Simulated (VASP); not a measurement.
**Converging a slab model of Os(0001)**

Wanted: the error that each setting leaves in the work function or ionisation potential of Os(0001).

Method: PBEsol; plane waves and PAW (Os), in the first sound run; inputs show where later runs differ, in VASP 6.6.1.

This is a report of a sequence of runs, with most program output left out.

## 1. The starting structure

The cell holds 7 atoms: 7 Os. Its edges and angles: a = 2.740 Å, b = 2.740 Å, c = 30.979 Å, α = 90.0°, β = 90.0°, γ = 60.0°. Vacuum lies along c.

## 2. The base run

The base run sets the number that all others are held against.

INCAR

```
SYSTEM = Os
PREC = Normal
ENCUT = 350
EDIFF = 1E-06
NELM = 120
ISMEAR = 1
SIGMA = 0.1
LREAL = .FALSE.
ALGO = Normal
GGA = PS
NBANDS = 35
LORBIT = 11
LWAVE = .FALSE.
LCHARG = .FALSE.
KPAR = 4
IDIPOL = 3
LDIPOL = .TRUE.
DIPOL = 0.5 0.5 0.5
LVHAR = .TRUE.
LVACPOTAV = .TRUE.
NEDOS = 1500
```

POSCAR

```
Os
1.0
    2.7400000000      0.0000000000      0.0000000000
    1.3700000000      2.3729096064      0.0000000000
    0.0000000000      0.0000000000     30.9793800000
Os
7
Direct
    0.0000000000      0.0000000000      0.2905158205
    0.6666666667      0.6666666667      0.3603438803
    0.0000000000      0.0000000000      0.4301719402
    0.6666666667      0.6666666667      0.5000000000
    0.0000000000      0.0000000000      0.5698280598
    0.6666666667      0.6666666667      0.6396561197
    0.0000000000      0.0000000000      0.7094841795
```

KPOINTS

```
Automatic mesh
0
Gamma
12 12 1
0 0 0
```

PAW data sets: Os (PBE family, release 64).

Command:

```sh
mpirun -np 4 vasp_std
```

The job ended after 29 s (4 MPI ranks of Intel Xeon Platinum 8488C (Sapphire Rapids), shared host; peak memory 0.79 GiB; 1.9 min of CPU time).

The PAW data sets were made with PBE, which is usual practice but a small mismatch for other functionals.

This step gave:

| Property | Result |
| --- | --- |
| electronic cycles | 25 |
| electrons | 56 |
| free energy (TOTEN) | -82.8163 eV |
| energy at zero smearing | -82.8164 eV |
| Fermi energy | 1.729 eV |
| labelled metallic, from the levels on this mesh | yes |
| dipole moment | 0, 0, 0 e·Å |
| vacuum levels | 7.243, 7.243 eV |
| work functions of the upper and lower face | 5.514, 5.514 eV |
| highest filled level below the vacuum | 5.514 eV |

The planar average of the electrostatic potential oscillates, so the rows of the table below give means over windows of 2.15 Å about each position, cut where the curve ends. Its maxima inside the range that stand out by 2 % of the span (Å: eV): 10.1: -2.57, 12.3: -2.78, 14.4: -2.79, 16.6: -2.79, 18.7: -2.78, 20.9: -2.57. Its minima: 9.0: -14.7, 11.2: -15.4, 13.3: -15.3, 15.5: -15.4, 17.6: -15.3, 19.8: -15.4, 21.9: -14.7.

Zero at the Fermi level. Table of planar average of the electrostatic potential by height; means over each step:

height (Å), planar average of the electrostatic potential (eV) and a bar from the least value:
```
     1.07        5.5 ##############################
     3.22        5.5 ##############################
     5.37        5.5 ##############################
     7.52        1.4 ######################
     9.67       -8.9 #
    11.82       -9.3 
    13.97       -9.3 
    16.12       -9.3 
    18.27       -9.3 
    20.42       -9.2 
    22.57       -6.1 ######
    24.72        5.3 ##############################
    26.87        5.5 ##############################
    29.02        5.5 ##############################
```

Density of states in the PAW spheres, an atom over height of the layer and energy from the Fermi level.

Ten even steps from '0' (0.11 states/eV) to '9' (2.25 states/eV), each cell a mean:
```
4322234
4212124
4222224
3222223
5232325
4333334
5445445
9655569
6555556
3444443
4567654
1222221
3433343
4454544
2334332
1323231
3433343
2433342
1433341
0344430
0122210
0011100
```
Columns: height of the layer (Å) from 9 to 22; rows upwards: energy from the Fermi level (eV) from -7.9 to 0.5.

Force by atom:

```csv
atom,x (eV/Å),y (eV/Å),z (eV/Å),size
Os1,0.00,0.00,1.17,1.17
Os2,0.00,0.00,-0.76,0.76
Os3,0.00,0.00,-0.42,0.42
Os4,0.00,0.00,0.00,0.00
Os5,0.00,0.00,0.42,0.42
Os6,0.00,0.00,0.76,0.76
Os7,0.00,0.00,-1.17,1.17
```

The highest filled level lies 5.51 eV below the vacuum at the upper face.

Only the dipole across the slab is computed (IDIPOL = 3); zeros along the plane are no results.

The map of layer states is cut here 0.5 eV above the Fermi level, so it leaves out the states above that.

## 3. Another mesh, mesh points along a 3, k-mesh 3×3×1

The mesh decides how well the Fermi level or the band edge is found.

Edit INCAR of step 2 so:

```diff
@@ -14,3 +14,3 @@
 LCHARG = .FALSE.
-KPAR = 4
+NCORE = 4
 IDIPOL = 3
@@ -20,2 +20 @@
 LVACPOTAV = .TRUE.
-NEDOS = 1500
```

POSCAR is that of step 2.

KPOINTS

```
Automatic mesh
0
Gamma
3 3 1
0 0 0
```

Command:

```sh
mpirun -np 4 vasp_std
```

Wall time 11 s (4 MPI ranks); peak memory 0.46 GiB; 38 s of CPU time.

This step gave:

```yaml
electronic_cycles: 39
free_energy_toten: -78.4470 eV
energy_at_zero_smearing: -78.4335 eV
fermi_energy: 1.934 eV
vacuum_levels: 7.377, 7.377 eV
work_functions_of_the_upper_and_lower_face: 5.443, 5.443 eV
highest_filled_level_below_the_vacuum: 5.443 eV
```

Force by atom:

```csv
atom,x (eV/Å),y (eV/Å),z (eV/Å),size
Os1,0.00,0.00,1.61,1.61
Os2,0.00,0.00,-0.98,0.98
Os3,0.00,0.00,0.13,0.13
Os4,0.00,0.00,0.00,0.00
Os5,0.00,0.00,-0.13,0.13
Os6,0.00,0.00,0.98,0.98
Os7,0.00,0.00,-1.61,1.61
```

Against the base run its depth below the vacuum changes by -0.07 eV and the energy by +626.1 meV an atom.

The program warns that the highest band is occupied in this run, so too few bands may distort its numbers.

## 4. Another mesh, mesh points along a 6, k-mesh 6×6×1

Edit INCAR of step 3 so:

```diff
@@ -14,3 +14,3 @@
 LCHARG = .FALSE.
-NCORE = 4
+KPAR = 4
 IDIPOL = 3
```

POSCAR is that of step 3.

KPOINTS

```
Automatic mesh
0
Gamma
6 6 1
0 0 0
```

Command:

```sh
mpirun -np 4 vasp_std
```

Run time: 16 s. Hardware: 4 MPI ranks; peak memory 0.69 GiB.

Against the base run its depth below the vacuum changes by -0.27 eV and the energy by -2.8 meV an atom.

The program warns that the highest band is occupied in this run, so too few bands may distort its numbers.

## 5. Another mesh, mesh points along a 18, k-mesh 18×18×1

INCAR is that of step 4.

POSCAR is that of step 4.

KPOINTS

```
Automatic mesh
0
Gamma
18 18 1
0 0 0
```

Command:

```sh
mpirun -np 4 vasp_std
```

It took 53 s on 4 MPI ranks; peak memory 0.95 GiB.

Against the base run its depth below the vacuum changes by +0.02 eV and the energy by -0.2 meV an atom.

## 6. Comparing the runs

Times are for 4 MPI ranks of Intel Xeon Platinum 8488C (Sapphire Rapids), shared host. The series side by side:

```csv
no.,mesh points along a,highest filled level below the vacuum (eV),energy at zero smearing less the lowest (eV),time,memory (GiB)
1,3,5.443,4.403,11 s,0.46
2,6,5.243,0,16 s,0.69
3,18,5.535,0.01823,53 s,0.95
```

## 7. Another vacuum, vacuum width 5

Too little vacuum lets the faces of neighbouring images overlap, and too much only costs plane waves.

INCAR is that of step 5.

POSCAR

```
Os
1.0
    2.7400000000      0.0000000000      0.0000000000
    1.3700000000      2.3729096064      0.0000000000
    0.0000000000      0.0000000000     17.9793800000
Os
7
Direct
    0.0000000000      0.0000000000      0.1390481763
    0.6666666667      0.6666666667      0.2593654509
    0.0000000000      0.0000000000      0.3796827254
    0.6666666667      0.6666666667      0.5000000000
    0.0000000000      0.0000000000      0.6203172746
    0.6666666667      0.6666666667      0.7406345491
    0.0000000000      0.0000000000      0.8609518237
```

KPOINTS

```
Automatic mesh
0
Gamma
12 12 1
0 0 0
```

Command:

```sh
mpirun -np 4 vasp_std
```

Run time: 17 s. Hardware: 4 MPI ranks; peak memory 0.61 GiB; 64 s of CPU time.

This step gave:

| Property | Result |
| --- | --- |
| electronic cycles | 21 |
| free energy (TOTEN) | -82.8525 eV |
| energy at zero smearing | -82.8508 eV |
| Fermi energy | 6.923 eV |

Force by atom:

```csv
atom,x (eV/Å),y (eV/Å),z (eV/Å),size
Os1,0.00,0.00,1.10,1.10
Os2,0.00,0.00,-0.76,0.76
Os3,0.00,0.00,-0.45,0.45
Os4,0.00,0.00,0.00,0.00
Os5,0.00,0.00,0.45,0.45
Os6,0.00,0.00,0.76,0.76
Os7,0.00,0.00,-1.10,1.10
```

The program found no flat vacuum in this gap and printed no vacuum level, so no level below the vacuum can be given.

## 8. Another vacuum, vacuum width 8

INCAR is that of step 7.

POSCAR

```
Os
1.0
    2.7400000000      0.0000000000      0.0000000000
    1.3700000000      2.3729096064      0.0000000000
    0.0000000000      0.0000000000     20.9793800000
Os
7
Direct
    0.0000000000      0.0000000000      0.1906634038
    0.6666666667      0.6666666667      0.2937756025
    0.0000000000      0.0000000000      0.3968878013
    0.6666666667      0.6666666667      0.5000000000
    0.0000000000      0.0000000000      0.6031121987
    0.6666666667      0.6666666667      0.7062243975
    0.0000000000      0.0000000000      0.8093365962
```

KPOINTS is that of step 7.

Command:

```sh
mpirun -np 4 vasp_std
```

The job ended after 19 s (4 MPI ranks; peak memory 0.65 GiB).

The program found no flat vacuum in this gap and printed no vacuum level, so no level below the vacuum can be given.

## 9. Another vacuum, vacuum width 24

INCAR is that of step 8.

POSCAR

```
Os
1.0
    2.7400000000      0.0000000000      0.0000000000
    1.3700000000      2.3729096064      0.0000000000
    0.0000000000      0.0000000000     36.9793800000
Os
7
Direct
    0.0000000000      0.0000000000      0.3245051702
    0.6666666667      0.6666666667      0.3830034468
    0.0000000000      0.0000000000      0.4415017234
    0.6666666667      0.6666666667      0.5000000000
    0.0000000000      0.0000000000      0.5584982766
    0.6666666667      0.6666666667      0.6169965532
    0.0000000000      0.0000000000      0.6754948298
```

KPOINTS is that of step 8.

Command:

```sh
mpirun -np 4 vasp_std
```

Wall time 44 s (4 MPI ranks); peak memory 0.89 GiB; 2.8 min of CPU time.

Against the base run its depth below the vacuum changes by +0.01 eV and the energy by -0.1 meV an atom.

## 10. Comparing the runs

Times are for 4 MPI ranks of Intel Xeon Platinum 8488C (Sapphire Rapids), shared host. The series side by side:

```csv
no.,vacuum width,electronic cycles,free energy (TOTEN) less the lowest (eV),time,memory (GiB)
1,5,21,0,17 s,0.61
2,8,22,0.03440,19 s,0.65
3,24,30,0.03576,44 s,0.89
```

## 11. A lower cutoff, ENCUT 210

A lower cutoff is cheaper, and the test is whether a potential difference survives it better than the total energy.

Edit INCAR of step 9 so:

```diff
@@ -2,3 +2,3 @@
 PREC = Normal
-ENCUT = 350
+ENCUT = 210
 EDIFF = 1E-06
```

POSCAR

```
Os
1.0
    2.7400000000      0.0000000000      0.0000000000
    1.3700000000      2.3729096064      0.0000000000
    0.0000000000      0.0000000000     30.9793800000
Os
7
Direct
    0.0000000000      0.0000000000      0.2905158205
    0.6666666667      0.6666666667      0.3603438803
    0.0000000000      0.0000000000      0.4301719402
    0.6666666667      0.6666666667      0.5000000000
    0.0000000000      0.0000000000      0.5698280598
    0.6666666667      0.6666666667      0.6396561197
    0.0000000000      0.0000000000      0.7094841795
```

KPOINTS is that of step 9.

Command:

```sh
mpirun -np 4 vasp_std
```

It took 13 s on 4 MPI ranks; peak memory 0.62 GiB.

This step gave:

- electronic cycles: 23
- free energy (TOTEN): -82.7566 eV
- energy at zero smearing: -82.7567 eV
- Fermi energy: 1.729 eV
- highest filled level below the vacuum: 5.535 eV

Against the base run its depth below the vacuum changes by +0.02 eV and the energy by +8.5 meV an atom. The program printed no vacuum level, so the number is read from the planar average a third of the way across the gap.

## 12. A lower cutoff, ENCUT 280

Edit INCAR of step 11 so:

```diff
@@ -2,3 +2,3 @@
 PREC = Normal
-ENCUT = 210
+ENCUT = 280
 EDIFF = 1E-06
```

POSCAR is that of step 11.

KPOINTS is that of step 11.

Command:

```sh
mpirun -np 4 vasp_std
```

Run time: 22 s. Hardware: 4 MPI ranks; peak memory 0.66 GiB.

This step gave:

```yaml
electronic_cycles: 25
free_energy_toten: -82.7872 eV
energy_at_zero_smearing: -82.7872 eV
fermi_energy: 1.723 eV
vacuum_levels: 7.225, 7.225 eV
work_functions_of_the_upper_and_lower_face: 5.502, 5.502 eV
highest_filled_level_below_the_vacuum: 5.502 eV
```

Against the base run its depth below the vacuum changes by -0.01 eV and the energy by +4.2 meV an atom.

## 13. Another smearing width, SIGMA 0.02

The width trades sharpness at the Fermi level against the mesh needed.

Edit INCAR of step 12 so:

```diff
@@ -2,3 +2,3 @@
 PREC = Normal
-ENCUT = 280
+ENCUT = 350
 EDIFF = 1E-06
@@ -6,3 +6,3 @@
 ISMEAR = 1
-SIGMA = 0.1
+SIGMA = 0.02
 LREAL = .FALSE.
```

POSCAR is that of step 12.

KPOINTS is that of step 12.

Command:

```sh
mpirun -np 4 vasp_std
```

The job ended after 32 s (4 MPI ranks; peak memory 0.79 GiB).

This step gave:

| Quantity | Value |
| --- | --- |
| electronic cycles | 27 |
| free energy (TOTEN) | -82.8145 eV |
| energy at zero smearing | -82.8144 eV |
| vacuum levels | 7.247, 7.247 eV |
| work functions of the upper and lower face | 5.524, 5.524 eV |
| highest filled level below the vacuum | 5.524 eV |

Against the base run its depth below the vacuum changes by +0.01 eV and the energy by +0.3 meV an atom.

## 14. Another smearing width, SIGMA 0.4

Edit INCAR of step 13 so:

```diff
@@ -6,3 +6,3 @@
 ISMEAR = 1
-SIGMA = 0.02
+SIGMA = 0.4
 LREAL = .FALSE.
```

POSCAR is that of step 13.

KPOINTS is that of step 13.

Command:

```sh
mpirun -np 4 vasp_std
```

Wall time 38 s (4 MPI ranks); peak memory 0.8 GiB; 2.4 min of CPU time.

This step gave:

```
electronic cycles                          : 36
free energy (TOTEN)                        : -82.8132 eV
energy at zero smearing                    : -82.8142 eV
Fermi energy                               : 1.732 eV
vacuum levels                              : 7.226, 7.226 eV
work functions of the upper and lower face : 5.494, 5.494 eV
highest filled level below the vacuum      : 5.494 eV
```

Against the base run its depth below the vacuum changes by -0.02 eV and the energy by +0.3 meV an atom.

The program warns that the highest band is occupied in this run, so too few bands may distort its numbers.

## 15. Another level, functional LDA, disp none

This step: LDA; plane waves and PAW (Os) (VASP 6.6.1).

Beside the numerical settings stands the choice of exchange and correlation.

Edit INCAR of step 14 so:

```diff
@@ -6,6 +6,6 @@
 ISMEAR = 1
-SIGMA = 0.4
+SIGMA = 0.1
 LREAL = .FALSE.
 ALGO = Normal
-GGA = PS
+GGA = CA
 NBANDS = 35
```

POSCAR is that of step 14.

KPOINTS is that of step 14.

Command:

```sh
mpirun -np 4 vasp_std
```

Wall time 33 s (4 MPI ranks); peak memory 0.72 GiB; 2.1 min of CPU time.

The PAW data sets were made with PBE, though LDA sets exist; this is a small mismatch.

Numbers from this step:

```yaml
electronic_cycles: 27
free_energy_toten: -86.0915 eV
energy_at_zero_smearing: -86.0913 eV
fermi_energy: 1.588 eV
vacuum_levels: 7.301, 7.301 eV
work_functions_of_the_upper_and_lower_face: 5.713, 5.713 eV
highest_filled_level_below_the_vacuum: 5.713 eV
```

Force by atom:

```csv
atom,x (eV/Å),y (eV/Å),z (eV/Å),size
Os1,0.00,0.00,1.26,1.26
Os2,0.00,0.00,-0.74,0.74
Os3,0.00,0.00,-0.45,0.45
Os4,0.00,0.00,0.00,0.00
Os5,0.00,0.00,0.45,0.45
Os6,0.00,0.00,0.74,0.74
Os7,0.00,0.00,-1.26,1.26
```

Against the base run its depth below the vacuum changes by +0.20 eV.

## 16. Another level, functional PBE, disp none

This step: PBE; plane waves and PAW (Os) (VASP 6.6.1).

Edit INCAR of step 15 so:

```diff
@@ -9,3 +9,3 @@
 ALGO = Normal
-GGA = CA
+GGA = PE
 NBANDS = 35
```

POSCAR is that of step 15.

KPOINTS is that of step 15.

Command:

```sh
mpirun -np 4 vasp_std
```

The job ended after 34 s (4 MPI ranks; peak memory 0.78 GiB).

Against the base run its depth below the vacuum changes by -0.13 eV.

## 17. Another level, functional RPBE, disp none

This step: RPBE; plane waves and PAW (Os) (VASP 6.6.1).

Edit INCAR of step 16 so:

```diff
@@ -9,3 +9,3 @@
 ALGO = Normal
-GGA = PE
+GGA = RP
 NBANDS = 35
```

POSCAR is that of step 16.

KPOINTS is that of step 16.

Command:

```sh
mpirun -np 4 vasp_std
```

The job ended after 31 s (4 MPI ranks; peak memory 0.79 GiB).

Against the base run its depth below the vacuum changes by -0.28 eV.

## Rerun: too few bands and LASPH was left off

The log of the single point in step 3 has this warning:

```text
 -----------------------------------------------------------------------------
|                                                                             |
|           W    W    AA    RRRRR   N    N  II  N    N   GGGG   !!!           |
|           W    W   A  A   R    R  NN   N  II  NN   N  G    G  !!!           |
|           W    W  A    A  R    R  N N  N  II  N N  N  G       !!!           |
|           W WW W  AAAAAA  RRRRR   N  N N  II  N  N N  G  GGG   !            |
|           WW  WW  A    A  R   R   N   NN  II  N   NN  G    G                |
|           W    W  A    A  R    R  N    N  II  N    N   GGGG   !!!           |
|                                                                             |
|     Your highest band is occupied at some k-points! Unless you are          |
|     performing a calculation for an insulator or semiconductor, without     |
|     unoccupied bands, you have included TOO FEW BANDS!! Please increase     |
|     the parameter NBANDS in file INCAR to ensure that the highest band      |
|     is unoccupied at all k-points. It is always recommended to include      |
|     a few unoccupied bands to accelerate the convergence of                 |
|     molecular-dynamics runs (even for insulators or semiconductors),        |
|     since the presence of unoccupied bands improves wavefunction            |
|     prediction and helps to suppress 'band-crossings'.                      |
|                                                                             |
 -----------------------------------------------------------------------------
```

With 35 bands, the top one holds electrons at some k points. With no empty band above it, the run can't tell whether further states should hold some too. If they should, the Fermi level and all that follows from it are off.

The input of the same run doesn't set LASPH, which is off by default. Inside the PAW spheres, exchange and correlation then miss part of what the density's non-spherical shape contributes. That usually matters most for d and f shells, such as those of Os, and VASP doesn't warn of it.

The log of the same run has this warning:

```text
 -----------------------------------------------------------------------------
|                                                                             |
|           W    W    AA    RRRRR   N    N  II  N    N   GGGG   !!!           |
|           W    W   A  A   R    R  NN   N  II  NN   N  G    G  !!!           |
|           W    W  A    A  R    R  N N  N  II  N N  N  G       !!!           |
|           W WW W  AAAAAA  RRRRR   N  N N  II  N  N N  G  GGG   !            |
|           WW  WW  A    A  R   R   N   NN  II  N   NN  G    G                |
|           W    W  A    A  R    R  N    N  II  N    N   GGGG   !!!           |
|                                                                             |
|     Did not find any points to average over, which means that no vacuum     |
|     field-free region was found. Please increase the size of  your cell     |
|     in the dimension of the dipole correction to obtain accurate            |
|     workfunction values.                                                    |
|                                                                             |
 -----------------------------------------------------------------------------
```

Levels are measured from the potential in the vacuum, so it has to be flat there. Widening the vacuum shows whether it was wide enough.

The rerun has more bands, turns LASPH on and has 16 Å more vacuum, with the slab unchanged. Changes to INCAR:

```diff
-NBANDS = 35
+NBANDS = 56
+LASPH = .TRUE.
```

Started by `mpirun -np 4 vasp_std`, it ends with:

```text
DAV:  32    -0.784509485971E+02   -0.11630E-05   -0.26884E-07   232   0.227E-03    0.344E-03
DAV:  33    -0.784509496543E+02   -0.10571E-05   -0.55979E-07   240   0.154E-03    0.262E-03
DAV:  34    -0.784509505232E+02   -0.86896E-06   -0.80802E-08   232   0.160E-03
```

The runs of the test:

| run | bands | LASPH | cell height (Å) | work function, upper face (eV) | wall time |
| --- | --- | --- | --- | --- | --- |
| first run | 35 | off | 31.0 | 5.443 | 11 s |
| the same again | 35 | off | 31.0 | 5.443 | 16 s |
| test | 48 | on | 39.0 | 5.445 | 16 s |
| rerun | 56 | on | 47.0 | 5.446 | 27 s |

The last step of the series changes these results by at most 0.002 eV, which is about how well the rerun is converged in these settings. The warning on the bands is gone from the rerun's log. The rerun's log still has the warning on the vacuum. The first run was on 4 MPI ranks of Intel Xeon Platinum 8488C (Sapphire Rapids), shared host. The new runs used another build of VASP 6.6.1, on 4 MPI ranks of AMD EPYC (Zen 3) in a virtual machine, shared host.

Other runs of this study shared this setting, and were rerun too:

| run | quantity | first | rerun | wall time, on various hosts |
| --- | --- | --- | --- | --- |
| PBEsol single point, 6×6×1 mesh | work function, upper face (eV) | 5.243 | 5.244 | 16 s (4 ranks) → 28 s (4 ranks) |
| PBEsol single point, 12×12×1 mesh (step 14) | work function, upper face (eV) | 5.494 | 5.497 | 38 s (4 ranks) → 57 s (4 ranks) |

The work function at the upper face goes from 5.443 to 5.446 eV (+0.1 %). The other numbers above are still those of the first settings.

[end of part 1 of 2]

[Lines on the potential files, build, host, timing and source positions are cut from VASP's logs without a mark.]

[Logs are printed without paths, hosts, clocks, repeated set-up lines and the standing remarks that a program may print on its own settings, such as how far it seeks lower states.]

[Hosts, paths, dates, database ids (printed as entryN), source tags and the programs' standing remarks are cut or masked in the printed files.]

[Runs that stopped without an error message from VASP are left out.]

[In band tables of VASP the shares of atoms and orbitals are scaled to a sum of 1 inside the atoms' spheres.]
